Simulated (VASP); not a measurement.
# AgCl: GW band gap, scheme by scheme

AgCl, Pm-3m (no. 221), 2 atoms in the cell. PBE, GW; PAW potentials Ag_GW, Cl_GW (PBE set).

| GW scheme | Iterations | Frequency points | Quasiparticle gap on the mesh (eV) | Gap of the starting point on the mesh (eV) | Quasiparticle gap at the zone centre (eV) | Starting gap at the zone centre (eV) | Correction of the gap between the band edges on the mesh (eV) | Time (s) |
|---|---|---|---|---|---|---|---|---|
| G0W0 low-scaling | 1 | 12 | 1.62 | 0.55 | 2.94 | 2.05 | 1.07 | 199 |
| G0W0 | 1 | 48 | 1.67 | 0.55 | 2.93 | 2.05 | 1.12 | 35 |
| evGW | 4 | 48 | 2.39 | 0.55 | 3.65 | 2.05 | 1.84 | 128 |
| QSGW | 5 | 48 | 2.72 | 0.55 | 4.08 | 2.05 | 2.17 | 362 |

Limits: the mesh is coarse: the screening isn't converged, and the gap may still move by about 0.1 eV.

## Input of the first row

INCAR.step1:
```
SYSTEM = AgCl
ALGO = Normal ; EDIFF = 1E-8
ENCUT = 300 ; GGA = PE
ISMEAR = 0 ; KPAR = 4
LASPH = .True. ; LCHARG = .False.
LREAL = .False. ; LWAVE = .True.
NELM = 150 ; PREC = Accurate
SIGMA = 0.05
```

INCAR.step2, as INCAR.step1 but for:
```
- ALGO = Normal
- NELM = 150
+ ALGO = Exact
+ ISTART = 1
+ LOPTICS = .True.
+ NBANDS = 192
+ NELM = 1
```

INCAR.step3:
```
SYSTEM = AgCl
ALGO = G0W0R ; ENCUT = 300
ENCUTGW = 160 ; GGA = PE
ISMEAR = 0 ; ISTART = 1
LASPH = .True. ; LCHARG = .False.
LFOCKSTD = .True. ; LREAL = .False.
LWAVE = .False. ; MAXMEM = 1800
NBANDS = 192 ; NBANDSGW = 13
NOMEGA = 12 ; PREC = Accurate
PRECFOCK = Fast ; SIGMA = 0.05
```

KPOINTS:
```
k-points
0
Gamma
  4 4 4
```

POSCAR:
```
AgCl
1.0
    3.4339730000      0.0000000000      0.0000000000
    0.0000000000      3.4339730000      0.0000000000
    0.0000000000      0.0000000000      3.4339730000
Ag Cl
1 1
Direct
    0.0000000000      0.0000000000      0.0000000000
    0.5000000000      0.5000000000      0.5000000000
```

Commands (each step's output is kept before the next begins):
```
cat potpaw_PBE.64/Ag_GW/POTCAR potpaw_PBE.64/Cl_GW/POTCAR > POTCAR
cp INCAR.step1 INCAR
mpirun -np 4 vasp_std > vasp.out
cp INCAR.step2 INCAR
mpirun -np 4 vasp_std > vasp.out
cp INCAR.step3 INCAR
mpirun -np 4 vasp_std > vasp.out
```

Changes of the last row against the first:
```
(step 3)
- ALGO = G0W0R
- NBANDSGW = 13
- NOMEGA = 12
- MAXMEM = 1800
- LFOCKSTD = True
+ ALGO = QPGW
+ NBANDSGW = 19
+ NOMEGA = 48
+ NELMGW = 5
+ LOPTICS = True
+ LPEAD = True
+ KPAR = 4
```

VASP 6.6.1 took 199 s on 4 cores (Intel Xeon 6975P-C (Granite Rapids)), a shared host.

A closer look at the VASP input:

There is a warning in the output of some of the VASP runs behind these results:

```
Automatic setting of frequency mesh for GW failed. Frequency mesh
properly not suitable for determining QP energies. Consider
increasing number of kpoints.
```

The frequency grid is too coarse. The warning speaks of k-points, but it appears when OMEGAMAX/NOMEGA is more than about half the Kohn–Sham gap, and a denser frequency grid ends it on the same k mesh.

The runs in the next table were repeated with the change shown and all else as before, and then once more to test whether that is enough. The warning no longer appears. No other runs are compared here.

| run | change | quantity | first run | second run | third run |
| --- | --- | --- | --- | --- | --- |
| AgCl, PBE, 4×4×4 mesh, ALGO EVGW, NBANDSGW 19, NELMGW 4 | NOMEGA 48 → 128, OMEGAMAX default → 30, then NOMEGA 224 | quasiparticle gap (eV) | 2.39 | 2.41 | 2.39 |
| AgCl, PBE, 4×4×4 mesh, ALGO QPGW, NBANDSGW 19, NELMGW 5, LPEAD .TRUE. | NOMEGA 48 → 128, OMEGAMAX default → 30, then NOMEGA 224 | quasiparticle gap (eV) | 2.72 | 2.76 | 2.74 |
| AgCl, PBE, 4×4×4 mesh, ALGO EVGW0, NBANDSGW 13, NELMGW 1 | NOMEGA 48 → 128, OMEGAMAX default → 30, then NOMEGA 224 | quasiparticle gap (eV) | 1.67 | 1.69 | 1.68 |

The first change moves the values by up to 0.04 eV, and the next by up to 0.02 eV, which is a guide to the uncertainty that this setting still leaves. The k mesh, the bands and the response cutoff are unchanged, so this says nothing about their convergence.

All runs used VASP 6.6.1, the later ones in a build with local bug fixes that don't change this comparison. The second runs took 139 s to 61 min each on one core of an Intel Xeon, on a shared host.
